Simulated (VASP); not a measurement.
# Gd3InN (Pm-3m) in VASP: single point with PBEsol+U

Aim: the single point of Gd3InN with PBEsol+U.

Everything below comes from runs of VASP 6.6.1. Logs are shortened: lines on timing, memory, paths and dates and some standing lists are left out, and cuts for length are marked.

## 1. The cell of the first run

The structure is cubic, space group Pm-3m (No. 221). Conventional cell: a = 4.863 Å, b = 4.863 Å, c = 4.863 Å, α = 90.00°, β = 90.00°, γ = 90.00°. Gd (site symmetry 4/mmm) has 2 N at 2.43 Å within 3.2 Å. Within 4.5 Å of In (site symmetry m-3m) lie 12 Gd at 3.44 Å and 8 N at 4.21 Å. N (site symmetry m-3m) has 6 Gd at 2.43 Å within 3.2 Å.

## 2. Single point, PBEsol+U, collinear spin, ferromagnetic start

File INCAR:

```
ALGO     = Normal         # electronic algorithm
EDIFF    = 1E-6           # SCF threshold, eV
ENCUT    = 600            # plane-wave cutoff, eV
GGA      = PS             # functional
GGA_COMPAT= F            
ISIF     = 2              # what is computed and relaxed
ISMEAR   = -1             # smearing method
ISPIN    = 2              # spin polarisation
LASPH    = T              # aspherical terms in the spheres
LCHARG   = F              # write CHGCAR
LDAU     = T              # DFT+U
LDAUJ    = 0 0 0        
LDAUL    = 3 -1 -1        # shell
LDAUPRINT= 1            
LDAUTYPE = 2            
LDAUU    = 6 0 0          # U, eV
LMAXMIX  = 6              # l up to which the mixer works
LORBIT   = 11             # projections on sites
LREAL    = F              # projectors in reciprocal space
LWAVE    = F              # write WAVECAR
MAGMOM   = 7 7 7 0 0      # initial moments
NBANDS   = 48             # bands
NELM     = 200            # most SCF steps
PREC     = Accurate       # precision mode
SIGMA    = 0.15           # smearing width, eV
```

File KPOINTS:

```
k-points
0
Gamma
  5 5 5
```

File POSCAR:

```
Gd3InN
1.0
    4.8627000000      0.0000000000      0.0000000000
    0.0000000000      4.8627000000      0.0000000000
    0.0000000000      0.0000000000      4.8627000000
Gd In N
3 1 1
Direct
    0.5000000000      0.5000000000      0.0000000000
    0.0000000000      0.5000000000      0.5000000000
    0.5000000000      0.0000000000      0.5000000000
    0.0000000000      0.0000000000      0.0000000000
    0.5000000000      0.5000000000      0.5000000000
```

Potentials or basis: VASP PAW PBE potentials, release 64 (Gd, In_d, N).

Run with:

```sh
$ cat potpaw_PBE.64/Gd/POTCAR potpaw_PBE.64/In_d/POTCAR potpaw_PBE.64/N/POTCAR > POTCAR
$ mpirun -np 1 vasp_std > vasp.out
```

OUTCAR:

```text
EDIFF = 1E-6
   ENCUT = 600
   GGA = PS
   ISIF = 2
   ISMEAR = -1
   ISPIN = 2
   LASPH = T
   LORBIT = 11
   LREAL = F
   NELM = 200
   PREC = Accurate

 ion  position               nearest neighbor table
   1  0.500  0.500  0.000-   5 2.43   5 2.43   4 3.44   2 3.44   2 3.44   3 3.44   3 3.44   3 3.44
                             4 3.44   3 3.44   2 3.44   4 3.44   2 3.44   4 3.44
   2  0.000  0.500  0.500-   5 2.43   5 2.43   4 3.44   1 3.44   1 3.44   4 3.44   3 3.44   4 3.44
                             4 3.44   1 3.44   3 3.44   3 3.44   1 3.44   3 3.44
   3  0.500  0.000  0.500-   5 2.43   5 2.43   4 3.44   1 3.44   1 3.44   4 3.44   1 3.44   2 3.44
                             2 3.44   1 3.44   2 3.44   4 3.44   4 3.44   2 3.44
   4  0.000  0.000  0.000-   1 3.44   2 3.44   3 3.44   2 3.44   3 3.44   1 3.44   2 3.44   2 3.44
                             1 3.44   3 3.44   3 3.44   1 3.44
   5  0.500  0.500  0.500-   1 2.43   2 2.43   3 2.43   1 2.43   3 2.43   2 2.43

  LATTYP: Found a simple cubic cell.
 ALAT       =     4.8627000000

  Lattice vectors:

 A1 = (   4.8627000000,   0.0000000000,   0.0000000000)
 A2 = (   0.0000000000,   4.8627000000,   0.0000000000)
 A3 = (   0.0000000000,   0.0000000000,   4.8627000000)

Analysis of symmetry for initial positions (statically):
=====================================================================
 Subroutine PRICEL returns:
 Original cell was already a primitive cell.

 Routine SETGRP: Setting up the symmetry group for a
 simple cubic supercell.

 Subroutine GETGRP returns: Found 48 space group operations
 (whereof 48 operations were pure point group operations)
 out of a pool of 48 trial point group operations.

The static configuration has the point symmetry O_h .

Analysis of symmetry for dynamics (positions and initial velocities):
=====================================================================
 Subroutine PRICEL returns:
 Original cell was already a primitive cell.

 Routine SETGRP: Setting up the symmetry group for a
 simple cubic supercell.

 Subroutine GETGRP returns: Found 48 space group operations
 (whereof 48 operations were pure point group operations)
 out of a pool of 48 trial point group operations.

The dynamic configuration has the point symmetry O_h .

Analysis of structural, dynamic, and magnetic symmetry:
=====================================================================
 Subroutine PRICEL returns:
 Original cell was already a primitive cell.

 Routine SETGRP: Setting up the symmetry group for a
 simple cubic supercell.

 Subroutine GETGRP returns: Found 48 space group operations
 (whereof 48 operations were pure point group operations)
 out of a pool of 48 trial point group operations.

The overall configuration has the point symmetry O_h .

 Subroutine INISYM returns: Found 48 space group operations
 (whereof 48 operations are pure point group operations),
 and found     1 'primitive' translations

----------------------------------------------------------------------------------------

[... 116 lines left out ...]
   LEPSILON=     F    determine dielectric tensor
   LRPA    =     F    only Hartree local field effects (RPA)
 spin polarized calculation
  energy-cutoff  :      600.00
  volume of cell :      114.98
 maximum number of plane-waves:      3887
 NGX is ok and might be reduce to    40
   NGX = 19   NGY = 19   NGZ = 19

atom =   1  type =  1  l = 3

 onsite density matrix

spin component  1
[... 103 lines left out ...]
  o =  0.0003  v =  0.0000  0.0000  0.0000  0.0000  0.0000  0.0000  0.0000  0.6124  0.0000 -0.7906 -0.0000  0.0000 -0.0000 -0.0000      0.0000  0.0000  0.0000  0.0000  0.0000  0.0000  0.0000  0.0000  0.0000  0.0000  0.0000  0.0000  0.0000  0.0000
  o =  0.0013  v =  0.0000  0.0000  0.0000  0.0000  0.0000  0.0000  0.0000  0.0000 -0.0000  0.0000 -0.6925 -0.0003  0.7214  0.0000      0.0000  0.0000  0.0000  0.0000  0.0000  0.0000  0.0000  0.0000  0.0000  0.0000  0.0000  0.0000  0.0000  0.0000
  o =  0.0013  v =  0.0000  0.0000  0.0000  0.0000  0.0000  0.0000  0.0000  0.0000 -0.0000  0.0000 -0.0002  0.9944  0.0002 -0.1057      0.0000  0.0000  0.0000  0.0000  0.0000  0.0000  0.0000  0.0000  0.0000  0.0000  0.0000  0.0000  0.0000  0.0000
  o =  0.0021  v =  0.0000  0.0000  0.0000  0.0000  0.0000  0.0000  0.0000  0.0000 -1.0000  0.0000  0.0000 -0.0000 -0.0000  0.0000      0.0000  0.0000  0.0000  0.0000  0.0000  0.0000  0.0000  0.0000  0.0000  0.0000  0.0000  0.0000  0.0000  0.0000
  o =  0.0048  v =  0.0000  0.0000  0.0000  0.0000  0.0000  0.0000  0.0000  0.0000 -0.0000  0.0000 -0.7214  0.0001 -0.6925  0.0006      0.0000  0.0000  0.0000  0.0000  0.0000  0.0000  0.0000  0.0000  0.0000  0.0000  0.0000  0.0000  0.0000  0.0000
  o =  0.0048  v =  0.0000  0.0000  0.0000  0.0000  0.0000  0.0000  0.0000  0.0000  0.0000 -0.0000  0.0005  0.1057  0.0005  0.9944      0.0000  0.0000  0.0000  0.0000  0.0000  0.0000  0.0000  0.0000  0.0000  0.0000  0.0000  0.0000  0.0000  0.0000
  o =  0.0100  v =  0.0000  0.0000  0.0000  0.0000  0.0000  0.0000  0.0000 -0.7906  0.0000 -0.6124 -0.0000  0.0000 -0.0000 -0.0000      0.0000  0.0000  0.0000  0.0000  0.0000  0.0000  0.0000  0.0000  0.0000  0.0000  0.0000  0.0000  0.0000  0.0000
  o =  0.9888  v = -0.6124  0.0000  0.7906  0.0000  0.0000  0.0000 -0.0000  0.0000  0.0000  0.0000  0.0000  0.0000  0.0000  0.0000      0.0000  0.0000  0.0000  0.0000  0.0000  0.0000  0.0000  0.0000  0.0000  0.0000  0.0000  0.0000  0.0000  0.0000
  o =  0.9896  v =  0.0000  0.0000  0.0000 -0.5779  0.0149  0.8160  0.0006  0.0000  0.0000  0.0000  0.0000  0.0000  0.0000  0.0000      0.0000  0.0000  0.0000  0.0000  0.0000  0.0000  0.0000  0.0000  0.0000  0.0000  0.0000  0.0000  0.0000  0.0000
  o =  0.9896  v =  0.0000  0.0000  0.0000 -0.0086 -0.9990  0.0121 -0.0428  0.0000  0.0000  0.0000  0.0000  0.0000  0.0000  0.0000      0.0000  0.0000  0.0000  0.0000  0.0000  0.0000  0.0000  0.0000  0.0000  0.0000  0.0000  0.0000  0.0000  0.0000
  o =  0.9898  v =  0.0000 -1.0000  0.0000 -0.0000 -0.0000  0.0000  0.0000  0.0000  0.0000  0.0000  0.0000  0.0000  0.0000  0.0000      0.0000  0.0000  0.0000  0.0000  0.0000  0.0000  0.0000  0.0000  0.0000  0.0000  0.0000  0.0000  0.0000  0.0000
  o =  0.9915  v =  0.0000 -0.0000 -0.0000  0.7956 -0.0095  0.5635  0.2221  0.0000  0.0000  0.0000  0.0000  0.0000  0.0000  0.0000      0.0000  0.0000  0.0000  0.0000  0.0000  0.0000  0.0000  0.0000  0.0000  0.0000  0.0000  0.0000  0.0000  0.0000
  o =  0.9915  v =  0.0000 -0.0000 -0.0000  0.1815  0.0417  0.1285 -0.9741  0.0000  0.0000  0.0000  0.0000  0.0000  0.0000  0.0000      0.0000  0.0000  0.0000  0.0000  0.0000  0.0000  0.0000  0.0000  0.0000  0.0000  0.0000  0.0000  0.0000  0.0000
  o =  0.9915  v = -0.7906  0.0000 -0.6124 -0.0000 -0.0000 -0.0000  0.0000  0.0000  0.0000  0.0000  0.0000  0.0000  0.0000  0.0000      0.0000  0.0000  0.0000  0.0000  0.0000  0.0000  0.0000  0.0000  0.0000  0.0000  0.0000  0.0000  0.0000  0.0000

 number of electron      72.0000019 magnetization      21.6141843

 Free energy of the ion-electron system (eV)
  ---------------------------------------------------
  ext. energy  EPLUGINS =         0.00000000
  ---------------------------------------------------
  free energy    TOTEN  =       -51.85524529 eV

  energy without entropy =      -51.71165875  energy(sigma->0) =      -51.78345202

 E-fermi :   4.7657     XC(G=0): -10.9381

 val. band max:        4.7533513030   @ k =   0.4000   0.0000   0.0000
 cond. band min:       4.7839460755   @ k =   0.4000   0.0000   0.0000
 fundamental gap:      0.0305947725
 Fermi energy:         4.7657102959

 spin component 1

 k-point     1 :       0.0000    0.0000    0.0000
  band No.  band energies     occupation
      1     -40.5343      1.00000
      2     -40.4161      1.00000
      3     -40.4161      1.00000
      4     -18.2816      1.00000
      5     -18.2816      1.00000
      6     -18.2816      1.00000
[... 499 lines left out ...]
     47       5.4470      0.01054
     48       5.4472      0.01052
 Fermi energy:         4.7657102959

 spin component 2

 k-point     1 :       0.0000    0.0000    0.0000
  band No.  band energies     occupation
      1     -37.3646      1.00000
      2     -37.2147      1.00000
      3     -37.2147      1.00000
      4     -16.1173      1.00000
      5     -16.1173      1.00000
      6     -16.1173      1.00000
[... 499 lines left out ...]
     47       8.3801      0.00000
     48       8.3880      0.00000

------------------------ aborting loop because EDIFF is reached ----------------------------------------

  FORCE on cell =-STRESS in cart. coord.  units (eV):
  Direction    XX          YY          ZZ          XY          YZ          ZX
  --------------------------------------------------------------------------------------
  -------------------------------------------------------------------------------------
  Total       -0.9872729     -0.9872729     -0.9872729      0.0000000      0.0000000     -0.0000000
  in kB      -13.7567347    -13.7567347    -13.7567347      0.0000000      0.0000000     -0.0000000
  external PRESSURE =     -13.7567347 kB  Pullay stress =       0.0000000 kB

 VOLUME and BASIS-vectors are now :
 -----------------------------------------------------------------------------
  energy-cutoff  :      600.00
  volume of cell :      114.98
      direct lattice vectors                 reciprocal lattice vectors
     4.862700000  0.000000000  0.000000000     0.205647069  0.000000000  0.000000000
     0.000000000  4.862700000  0.000000000     0.000000000  0.205647069  0.000000000
     0.000000000  0.000000000  4.862700000     0.000000000  0.000000000  0.205647069

 POSITION                                       TOTAL-FORCE (eV/Angst)
 -----------------------------------------------------------------------------------
      2.43135      2.43135      0.00000         0.000000      0.000000      0.000000
      0.00000      2.43135      2.43135         0.000000      0.000000      0.000000
      2.43135      0.00000      2.43135         0.000000      0.000000      0.000000
      0.00000      0.00000      0.00000         0.000000      0.000000      0.000000
      2.43135      2.43135      2.43135         0.000000      0.000000      0.000000
 -----------------------------------------------------------------------------------
    total drift:                                0.000000     -0.000000     -0.000000

  FREE ENERGIE OF THE ION-ELECTRON SYSTEM (eV)
  ---------------------------------------------------
  free  energy   TOTEN  =       -51.8552452942 eV

  energy  without entropy=      -51.7116587514  energy(sigma->0) =      -51.78345202

 total charge

# of ion       s       p       d       f       tot
--------------------------------------------------
    1        2.041   5.599   0.609   6.951  15.200
    2        2.041   5.599   0.609   6.951  15.200
    3        2.041   5.599   0.609   6.951  15.200
    4        0.860   0.820   9.810   0.000  11.490
    5        1.244   2.387   0.000   0.000   3.632
--------------------------------------------------
tot          8.227  20.005  11.636  20.852  60.720

 magnetization (x)

# of ion       s       p       d       f       tot
--------------------------------------------------
    1       -0.001  -0.072   0.130   6.902   6.960
    2       -0.001  -0.072   0.130   6.902   6.960
    3       -0.001  -0.072   0.130   6.902   6.960
    4       -0.024  -0.061   0.006   0.000  -0.078
    5       -0.011  -0.106   0.000   0.000  -0.117
--------------------------------------------------
tot         -0.038  -0.381   0.397  20.707  20.684
```

It took 5.2 min on 1 thread of AMD EPYC 7R13 (Zen 3), shared host; peak memory 0.34 GiB.

What came out:

| Property | Result |
| --- | --- |
| Free energy | -51.8552 eV |
| Pressure | -1.4 GPa |
| Net moment | 21.61 μB per cell |
| Site moments | Gd +6.96; In -0.08; N -0.12 μB |
| Valence electrons inside the program's atomic spheres | Gd 15.20; In 11.49; N 3.63 |

Eigenvalues of the final occupation matrices:
```
    site  spin  trace                         eigenvalues
site 1 f     1   6.93  0.99 0.99 0.99 0.99 0.99 0.99 0.99
site 1 f     2   0.02  0.00 0.00 0.00 0.00 0.00 0.00 0.01
site 2 f     1   6.93  0.99 0.99 0.99 0.99 0.99 0.99 0.99
site 2 f     2   0.02  0.00 0.00 0.00 0.00 0.00 0.00 0.01
site 3 f     1   6.93  0.99 0.99 0.99 0.99 0.99 0.99 0.99
site 3 f     2   0.02  0.00 0.00 0.00 0.00 0.00 0.00 0.01
```

Caveat: the highest band isn't always empty, so the run may have too few bands; the PAW data sets were made with another functional, which shifts forces and pressure a little; spin-orbit coupling is left out, which moves the levels of the heavy elements.

A closer look at the VASP input:

The output of the VASP run above holds a warning:

```
Your highest band is occupied at some k-points! Unless you are
performing a calculation for an insulator or semiconductor, without
unoccupied bands, you have included TOO FEW BANDS!! Please increase
the parameter NBANDS in file INCAR to ensure that the highest band
is unoccupied at all k-points. It is always recommended to include
a few unoccupied bands to accelerate the convergence of
molecular-dynamics runs (even for insulators or semiconductors),
since the presence of unoccupied bands improves wavefunction
prediction and helps to suppress 'band-crossings'.
```

With 48 bands the highest one wasn't always empty. A run without an empty band can't tell whether further states should be occupied, and if they should, its results are off.

The run was repeated with this line in the INCAR, and nothing else changed:

```
NBANDS = 68
```

The warning no longer appears.

|  | first run | second run |
| --- | --- | --- |
| energy per atom, σ → 0 (eV) | -10.3567 | -10.3565 |
| pressure (GPa) | -1.38 | -1.39 |
| size of the cell's net moment (μB) | 21.61 | 21.62 |

Here the values hardly move, which could only be known by checking.

Both runs used VASP 6.6.1, the later one in a build with local bug fixes. The second took 5.8 min on one core of an Intel Xeon Platinum 8375C, on a shared host.
